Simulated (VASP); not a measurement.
# AlN (P6_3/mmc) in VASP: a series of runs

Aim: see how the results for AlN move with the level of theory and the settings. Levels: PBE, PBE+D3(BJ), PBEsol. Tasks: relaxation of cell and atoms.

All numbers are computed with VASP 6.6.1; they aren't measurements. Logs are shortened: lines on timing, memory, paths and dates and some standing lists are left out, and cuts for length are marked.

### Step 1. The structure

Symmetry: P6_3/mmc, No. 194, hexagonal system. The conventional cell has a = 3.312 Å, b = 3.312 Å, c = 4.188 Å, α = 90.00°, β = 90.00°, γ = 120.00°. Around Al (site symmetry -6m2) lie 5 N at 1.91 to 2.09 Å. N (site symmetry -6m2) has 5 Al at 1.91 to 2.09 Å as nearest neighbours.

Measurements of this composition are mostly on another form, of space group No. 186.

### Step 2. Relaxation of cell and atoms, PBE

INCAR reads:

```
  PREC = Accurate
  ENCUT = 600
  EDIFF = 1E-7
  ISMEAR = 0
  SIGMA = 0.02
  LREAL = F
  LASPH = T
  NELM = 100
  ALGO = Normal
  ISIF = 3
  LWAVE = F
  LCHARG = F
  GGA = PE
  IBRION = 2
  NSW = 90
  EDIFFG = -0.005
```

KPOINTS reads:

```
Automatic mesh
0
Gamma
  9 9 6
```

POSCAR reads:

```
AlN
1.0
    3.3121157400      0.0000000000      0.0000000000
   -1.6560578700      2.8683763700      0.0000000000
    0.0000000000      0.0000000000      4.1875630000
Al N
2 2
Direct
    0.3333333300      0.6666666700      0.7500000000
    0.6666666700      0.3333333300      0.2500000000
    0.3333333300      0.6666666700      0.2500000000
    0.6666666700      0.3333333300      0.7500000000
```

Potentials or basis: VASP PAW PBE potentials, release 64 (Al, N).

Started as:

```console
$ cat potpaw_PBE.64/Al/POTCAR potpaw_PBE.64/N/POTCAR > POTCAR
$ mpirun -np 1 vasp_std > vasp.out
```

OUTCAR:

```text
PREC = Accurate
   ENCUT = 600
   EDIFF = 1E-7
   ISMEAR = 0
   LREAL = F
   LASPH = T
   NELM = 100
   ISIF = 3
   GGA = PE
   IBRION = 2
   NSW = 90
   EDIFFG = -0.005

 ion  position               nearest neighbor table
   1  0.333  0.667  0.750-   4 1.91   4 1.91   4 1.91   3 2.09   3 2.09   2 2.84   2 2.84   2 2.84
                             2 2.84   2 2.84   2 2.84
   2  0.667  0.333  0.250-   3 1.91   3 1.91   3 1.91   4 2.09   4 2.09   1 2.84   1 2.84   1 2.84
                             1 2.84   1 2.84   1 2.84
   3  0.333  0.667  0.250-   2 1.91   2 1.91   2 1.91   1 2.09   1 2.09
   4  0.667  0.333  0.750-   1 1.91   1 1.91   1 1.91   2 2.09   2 2.09

  LATTYP: Found a hexagonal cell.
 ALAT       =     3.3121157400
 C/A-ratio  =     1.2643166268

  Lattice vectors:

 A1 = (   3.3121157400,   0.0000000000,   0.0000000000)
 A2 = (  -1.6560578700,   2.8683763700,   0.0000000000)
 A3 = (   0.0000000000,   0.0000000000,   4.1875630000)

Analysis of symmetry for initial positions (statically):
=====================================================================
 Subroutine PRICEL returns:
 Original cell was already a primitive cell.

 Routine SETGRP: Setting up the symmetry group for a
 hexagonal supercell.

 Subroutine GETGRP returns: Found 24 space group operations
 (whereof 12 operations were pure point group operations)
 out of a pool of 24 trial point group operations.

The static configuration has the point symmetry D_3d.
 The point group associated with its full space group is D_6h.

Analysis of symmetry for dynamics (positions and initial velocities):
=====================================================================
 Subroutine PRICEL returns:
 Original cell was already a primitive cell.

 Routine SETGRP: Setting up the symmetry group for a
 hexagonal supercell.

 Subroutine GETGRP returns: Found 24 space group operations
 (whereof 12 operations were pure point group operations)
 out of a pool of 24 trial point group operations.

The dynamic configuration has the point symmetry D_3d.
 The point group associated with its full space group is D_6h.

 Subroutine INISYM returns: Found 24 space group operations
 (whereof 12 operations are pure point group operations),
 and found     1 'primitive' translations

----------------------------------------------------------------------------------------

                                     Primitive cell

  volume of cell :      39.7835

  direct lattice vectors                    reciprocal lattice vectors
     3.312115740  0.000000000  0.000000000     0.301921816  0.174314642  0.000000000
    -1.656057870  2.868376370  0.000000000     0.000000000  0.348629284  0.000000000
     0.000000000  0.000000000  4.187563000     0.000000000  0.000000000  0.238802377

  length of vectors
     3.312115740  3.312115739  4.187563000     0.348629284  0.348629284  0.238802377

  position of ions in fractional coordinates (direct lattice)
     0.333333330  0.666666670  0.750000000
     0.666666670  0.333333330  0.250000000
     0.333333330  0.666666670  0.250000000
     0.666666670  0.333333330  0.750000000

  ion indices of the primitive-cell ions
   primitive index   ion index
                 1           1
                 2           2
                 3           3
                 4           4

----------------------------------------------------------------------------------------

 KPOINTS: Automatic mesh

Automatic generation of k-mesh.
 Grid dimensions read from file:
 generate k-points for:    9    9    6

 Generating k-lattice:

  Cartesian coordinates                     Fractional coordinates (reciprocal lattice)
     0.033546868  0.019368294  0.000000000     0.111111111  0.000000000  0.000000000
     0.000000000  0.038736587  0.000000000     0.000000000  0.111111111  0.000000000
     0.000000000  0.000000000  0.039800396     0.000000000  0.000000000  0.166666667

  Length of vectors
     0.038736587  0.038736587  0.039800396

  Shift w.r.t. Gamma in fractional coordinates (k-lattice)
     0.000000000  0.000000000  0.000000000

 Subroutine IBZKPT returns following result:
 ===========================================

 Found     48 irreducible k-points:

 Following reciprocal coordinates:
            Coordinates               Weight
  0.000000  0.000000  0.000000      1.000000
  0.111111  0.000000  0.000000      6.000000
  0.222222 -0.000000  0.000000      6.000000
  0.333333  0.000000  0.000000      6.000000
  0.444444 -0.000000  0.000000      6.000000
  0.111111  0.111111  0.000000      6.000000
[... 16 lines left out ...]
  0.333333  0.222222  0.166667     24.000000
  0.333333  0.333333  0.166667      4.000000
 [... further k-points ...]
   k-points           NKPTS =     48   k-points in BZ     NKDIM =     48   number of bands    NBANDS=     12
   number of dos      NEDOS =    301   number of ions     NIONS =      4
   total plane-waves  NPLWV =  28224
   dimension x,y,z NGX =    28 NGY =   28 NGZ =   36
   dimension x,y,z NGXF=    56 NGYF=   56 NGZF=   72
   ions per type =               2   2
   NGX,Y,Z   is equivalent  to a cutoff of  14.05, 14.05, 14.29 a.u.
   NGXF,Y,Z  is equivalent  to a cutoff of  28.11, 28.11, 28.58 a.u.
 SYSTEM =  unknown system
   PREC   = accura    normal or accurate (medium, high low for compatibility)
   ISTART =      0    job   : 0-new  1-cont  2-samecut
   ICHARG =      2    charge: 1-file 2-atom 10-const
   ISPIN  =      1    spin polarized calculation?
   LNONCOLLINEAR =      F non collinear calculations
   LSORBIT =      F    spin-orbit coupling
   LASPH  =      T    aspherical Exc in radial PAW
   ENCUT  =  600.0 eV  44.10 Ry    6.64 a.u.   6.62  6.62  8.36*2*pi/ulx,y,z
   NELM   =    100;   NELMIN=  2; NELMDL= -5     # of ELM steps
   EDIFF  = 0.1E-06   stopping-criterion for ELM
   LREAL  =      F    real-space projection
   EDIFFG = -.5E-02   stopping-criterion for IOM
   NSW    =     90    number of steps for IOM
   IBRION =      2    ionic relax: 0-MD 1-quasi-New 2-CG
   NFREE  =      1    steps in history (QN), initial steepest desc. (CG)
   ISIF   =      3    stress and relaxation
   ISYM   =      2    0-nonsym 1-usesym 2-fastsym
   POTIM  = 0.5000    time-step for ionic-motion
   TEBEG  =    0.0;   TEEND  =   0.0 temperature during run
   PSTRESS=    0.0 pullay stress
   NELECT =      16.0000    total number of electrons
   NUPDOWN=      -1.0000    fix difference up-down
   EMIN   =  10.00;   EMAX   =-10.00  energy-range for DOS
   EFERMI =   0.00;   METHOD = LEGACY
   ISMEAR =     0;   SIGMA  =   0.02  broadening in eV -4-tet -1-fermi 0-gaus
   EFERMI_NEDOS =   21; number of points for ismear=-14 and -15
   IALGO  =     38    algorithm
   IMIX   =      4    mixing-type and parameters
     AMIX     =   0.40;   BMIX     =  1.00
     AMIX_MAG =   1.60;   BMIX_MAG =  1.00
  volume/ion in A,a.u.               =       9.95        67.12
  Fermi-wavevector in a.u.,A,eV,Ry     =   1.208409  2.283561 19.867928  1.460251
  Thomas-Fermi vector in A             =   2.344017
   LORBIT       =      0    0 simple, 1 ext, 2 COOP (PROOUT), +10 PAW based schemes
   GGA     = PE    functional components
   LHFCALC =     F    Hartree Fock is set to
   AEXX    =    0.0000 exact exchange contribution
   IVDW    =     0    specifies the selected vdW correction
   LEPSILON=     F    determine dielectric tensor
   LRPA    =     F    only Hartree local field effects (RPA)
 conjugate gradient relaxation of ions
 non-spin polarized calculation
 Gauss-broadening in eV      SIGMA  =   0.02
  energy-cutoff  :      600.00
  volume of cell :       39.78
 maximum number of plane-waves:      1355
 NGX is ok and might be reduce to    28
   NGX = 13   NGY = 13   NGZ = 17

--------------------------------------- Ionic step        1  -------------------------------------------

 number of electron      16.0000002 magnetization

 Free energy of the ion-electron system (eV)
  ---------------------------------------------------
  ext. energy  EPLUGINS =         0.00000000
  ---------------------------------------------------
  free energy    TOTEN  =       -29.32201878 eV

  energy without entropy =      -29.32201878  energy(sigma->0) =      -29.32201878

------------------------ aborting loop because EDIFF is reached ----------------------------------------

  FORCE on cell =-STRESS in cart. coord.  units (eV):
  Direction    XX          YY          ZZ          XY          YZ          ZX
  --------------------------------------------------------------------------------------
  -------------------------------------------------------------------------------------
  Total       -0.0300834     -0.0300834     -0.0258294      0.0000000      0.0000000      0.0000000
  in kB       -1.2115310     -1.2115310     -1.0402127      0.0000000      0.0000000      0.0000000
  external PRESSURE =      -1.1544249 kB  Pullay stress =       0.0000000 kB
[... 61 lines left out ...]
  energy  without entropy=      -29.3220240774  energy(sigma->0) =      -29.32202408

--------------------------------------- Ionic step        3  -------------------------------------------

 number of electron      16.0000002 magnetization

 Free energy of the ion-electron system (eV)
  ---------------------------------------------------
  ext. energy  EPLUGINS =         0.00000000
  ---------------------------------------------------
  free energy    TOTEN  =       -29.32202886 eV

  energy without entropy =      -29.32202886  energy(sigma->0) =      -29.32202886

 E-fermi :   8.0752     XC(G=0): -11.1639

 val. band max:        7.9571915082   @ k =   0.0000   0.0000   0.0000
 cond. band min:      11.2305892485   @ k =   0.0000   0.0000   0.0000
 fundamental gap:      3.2733977404
 Fermi energy:         8.0752437135

 k-point     1 :       0.0000    0.0000    0.0000
  band No.  band energies     occupation
      1      -8.8323      2.00000
      2      -5.2090      2.00000
      3       1.0898      2.00000
      4       4.6865      2.00000
      5       4.6865      2.00000
      6       6.3472      2.00000
      7       6.3472      2.00000
      8       7.9572      2.00000
      9      11.2306      0.00000
     10      12.3653      0.00000
     11      16.2011      0.00000
     12      16.2011      0.00000
[... 331 lines left out ...]
 k-point    24 :       0.3333    0.3333    0.1667
  band No.  band energies     occupation
      1      -6.2500      2.00000
      2      -6.2500      2.00000
      3       1.4450      2.00000
      4       2.3980      2.00000
      5       2.3980      2.00000
      6       4.9379      2.00000
      7       5.3684      2.00000
      8       5.3684      2.00000
      9      13.7441      0.00000
     10      14.2524      0.00000
     11      16.6858      0.00000
     12      16.6858      0.00000

 [... further k-points ...]

------------------------ aborting loop because EDIFF is reached ----------------------------------------

  FORCE on cell =-STRESS in cart. coord.  units (eV):
  Direction    XX          YY          ZZ          XY          YZ          ZX
  --------------------------------------------------------------------------------------
  -------------------------------------------------------------------------------------
  Total        0.0035166      0.0035166     -0.0007051      0.0000000      0.0000000     -0.0000000
  in kB        0.1417132      0.1417132     -0.0284162      0.0000000      0.0000000     -0.0000000
  external PRESSURE =       0.0850034 kB  Pullay stress =       0.0000000 kB
[... 19 lines left out ...]
  FREE ENERGIE OF THE ION-ELECTRON SYSTEM (eV)
  ---------------------------------------------------
  free  energy   TOTEN  =       -29.3220288641 eV

  energy  without entropy=      -29.3220288641  energy(sigma->0) =      -29.32202886

 reached required accuracy - stopping structural energy minimisation
```

It took 19 s on 1 thread of AMD EPYC 9R45 (Zen 5), shared host; peak memory 0.15 GiB.

What came out:

```yaml
Free_energy: -29.3220 eV
Relaxed_volume: 9.94 Å³/atom
Relaxed_cell: a = 3.311 Å, b = 3.311 Å, c = 4.187 Å, α = 90.00°, β = 90.00°, γ = 120.00°
Space_group_after_relaxing_to_0.05_Å: P6_3/mmc (No. 194)
Energy_gained_by_relaxing: 0.0 meV/atom
Ionic_steps: 3
Pressure_after_relaxing: 0.0 GPa
Band_gap_on_the_k_mesh: 3.27 eV, direct
```

Final structure:
```
Al N
1.0
     3.31138    0.00000    0.00000
    -1.65569    2.86774    0.00000
     0.00000    0.00000    4.18676
Al N
2 2
Direct
  0.33333 0.66667 0.75000
  0.66667 0.33333 0.25000
  0.33333 0.66667 0.25000
  0.66667 0.33333 0.75000
```

As with any semilocal functional, this PBE gap is likely too small.

### Step 3. Relaxation of cell and atoms, PBE+D3(BJ)

INCAR: that of step 2 with these lines changed.

```diff
@@ -13,2 +13,3 @@
   GGA = PE
+  IVDW = 12
   IBRION = 2
```

KPOINTS is that of step 2.

POSCAR is that of step 2.

Potentials or basis: VASP PAW PBE potentials, release 64 (Al, N).

Started as:

```console
$ cat potpaw_PBE.64/Al/POTCAR potpaw_PBE.64/N/POTCAR > POTCAR
$ mpirun -np 1 vasp_std > vasp.out
```

OUTCAR:

```text
PREC = Accurate
   ENCUT = 600
   EDIFF = 1E-7
   ISMEAR = 0
   LREAL = F
   LASPH = T
   NELM = 100
   ISIF = 3
   GGA = PE
   IVDW = 12
   IBRION = 2
   NSW = 90
   EDIFFG = -0.005
 IVDW          = 12

 ion  position               nearest neighbor table
   1  0.333  0.667  0.750-   4 1.91   4 1.91   4 1.91   3 2.09   3 2.09   2 2.84   2 2.84   2 2.84
                             2 2.84   2 2.84   2 2.84
   2  0.667  0.333  0.250-   3 1.91   3 1.91   3 1.91   4 2.09   4 2.09   1 2.84   1 2.84   1 2.84
                             1 2.84   1 2.84   1 2.84
   3  0.333  0.667  0.250-   2 1.91   2 1.91   2 1.91   1 2.09   1 2.09
   4  0.667  0.333  0.750-   1 1.91   1 1.91   1 1.91   2 2.09   2 2.09

  LATTYP: Found a hexagonal cell.
 ALAT       =     3.3121157400
 C/A-ratio  =     1.2643166268

  Lattice vectors:

 A1 = (   3.3121157400,   0.0000000000,   0.0000000000)
 A2 = (  -1.6560578700,   2.8683763700,   0.0000000000)
 A3 = (   0.0000000000,   0.0000000000,   4.1875630000)

Analysis of symmetry for initial positions (statically):
=====================================================================
 Subroutine PRICEL returns:
 Original cell was already a primitive cell.

 Routine SETGRP: Setting up the symmetry group for a
 hexagonal supercell.

 Subroutine GETGRP returns: Found 24 space group operations
 (whereof 12 operations were pure point group operations)
 out of a pool of 24 trial point group operations.

[... 169 lines left out ...]
  free energy    TOTEN  =       -29.32201878 eV

  energy without entropy =      -29.32201878  energy(sigma->0) =      -29.32201878

------------------------ aborting loop because EDIFF is reached ----------------------------------------

 Edisp (eV)   -1.12700

 E8    (eV) :    -0.4401
[... 159 lines left out ...]
--------------------------------------- Ionic step        5  -------------------------------------------

 number of electron      16.0000002 magnetization

 Free energy of the ion-electron system (eV)
  ---------------------------------------------------
  ext. energy  EPLUGINS =         0.00000000
  ---------------------------------------------------
  free energy    TOTEN  =       -29.30789408 eV

  energy without entropy =      -29.30789408  energy(sigma->0) =      -29.30789408

 E-fermi :   8.3130     XC(G=0): -11.2679

 val. band max:        8.2059365827   @ k =   0.0000   0.0000   0.0000
 cond. band min:      11.6689604643   @ k =   0.0000   0.0000   0.0000
 fundamental gap:      3.4630238815
 Fermi energy:         8.3130482087

 k-point     1 :       0.0000    0.0000    0.0000
  band No.  band energies     occupation
      1      -8.7536      2.00000
      2      -4.9871      2.00000
      3       1.2199      2.00000
      4       4.8698      2.00000
      5       4.8698      2.00000
      6       6.5784      2.00000
      7       6.5784      2.00000
      8       8.2059      2.00000
      9      11.6690      0.00000
     10      12.8062      0.00000
     11      16.5692      0.00000
     12      16.5692      0.00000
[... 331 lines left out ...]
 k-point    24 :       0.3333    0.3333    0.1667
  band No.  band energies     occupation
      1      -6.0949      2.00000
      2      -6.0949      2.00000
      3       1.5648      2.00000
      4       2.5880      2.00000
      5       2.5880      2.00000
      6       5.1719      2.00000
      7       5.5941      2.00000
      8       5.5941      2.00000
      9      14.0292      0.00000
     10      14.5416      0.00000
     11      17.2160      0.00000
     12      17.2160      0.00000

 [... further k-points ...]

------------------------ aborting loop because EDIFF is reached ----------------------------------------

 Edisp (eV)   -1.15594

 E8    (eV) :    -0.4516
[... 27 lines left out ...]
  FREE ENERGIE OF THE ION-ELECTRON SYSTEM (eV)
  ---------------------------------------------------
  free  energy   TOTEN  =       -30.4638307736 eV

  energy  without entropy=      -30.4638307736  energy(sigma->0) =      -30.46383077

 reached required accuracy - stopping structural energy minimisation
```

CONTCAR:

```text
AlN
   1.00000000000000
     3.2907333261821896    0.0000000000000000    0.0000000000000000
    -1.6453666630910948    2.8498586564612065    0.0000000000000000
    -0.0000000000000000   -0.0000000000000000    4.1406796464208560
  Al              N
     2     2
Direct
     0.3333333300000021    0.6666666699999979    0.7500000000000000
     0.6666666699999979    0.3333333300000021    0.2500000000000000
     0.3333333300000021    0.6666666699999979    0.2500000000000000
     0.6666666699999979    0.3333333300000021    0.7500000000000000

  0.00000000E+00  0.00000000E+00  0.00000000E+00
  0.00000000E+00  0.00000000E+00  0.00000000E+00
  0.00000000E+00  0.00000000E+00  0.00000000E+00
  0.00000000E+00  0.00000000E+00  0.00000000E+00
```

Run time: 34 s. Hardware: 1 thread of AMD EPYC 9R45 (Zen 5), shared host; peak memory 0.16 GiB.

What came out:

```
Free energy                            : -30.4638 eV
Relaxed volume                         : 9.71 Å³/atom
Relaxed cell                           : a = 3.291 Å, b = 3.291 Å, c = 4.141 Å, α = 90.00°, β = 90.00°, γ = 120.00°
Space group after relaxing (to 0.05 Å) : P6_3/mmc (No. 194)
Energy gained by relaxing              : 3.7 meV/atom
Ionic steps                            : 5
Pressure after relaxing                : 0.0 GPa
Band gap on the k mesh                 : 3.46 eV, direct
Dispersion energy per atom             : -0.289 eV
```

The path:
| step | energy change (eV) | largest force (eV/Å) | pressure (GPa) | volume (Å³) |
| --- | --- | --- | --- | --- |
| 1 | 0.0000 | 0.0000 | -4.87 | 39.78 |
| 2 | -0.0032 | 0.0000 | 4.64 | 38.07 |
| 3 | -0.0144 | 0.0000 | 0.00 | 38.86 |
| 4 | -0.0147 | 0.0000 | 0.00 | 38.84 |
| 5 | -0.0148 | 0.0000 | 0.01 | 38.83 |

Final structure:
```cif
data_structure
_symmetry_space_group_name_H-M 'P 1'
_symmetry_Int_Tables_number 1
_cell_length_a 3.2907
_cell_length_b 3.2907
_cell_length_c 4.1407
_cell_angle_alpha 90.000
_cell_angle_beta 90.000
_cell_angle_gamma 120.000
_cell_volume 38.83
loop_
_atom_site_label
_atom_site_type_symbol
_atom_site_fract_x
_atom_site_fract_y
_atom_site_fract_z
_atom_site_occupancy
Al1 Al 0.33333 0.66667 0.75000 1
Al2 Al 0.66667 0.33333 0.25000 1
N1 N 0.33333 0.66667 0.25000 1
N2 N 0.66667 0.33333 0.75000 1
```

Levels at points of the mesh, in eV from the valence-band top:
| k point | band 6 | band 7 | band 8 | band 9 | band 10 | band 11 |
| --- | --- | --- | --- | --- | --- | --- |
| (0.00, 0.00, 0.00) | -1.63 | -1.63 | 0.00 | 3.46 | 4.60 | 8.36 |
| (0.00, 0.00, 0.50) | -2.52 | -2.52 | -2.52 | 5.83 | 5.83 | 8.53 |

PBE gaps usually lie below the measured ones, often by a third to a half.

[end of part 1 of 2]

In VASP's log, the TOTEN of an electronic step leaves out the dispersion correction, which the final TOTEN includes.
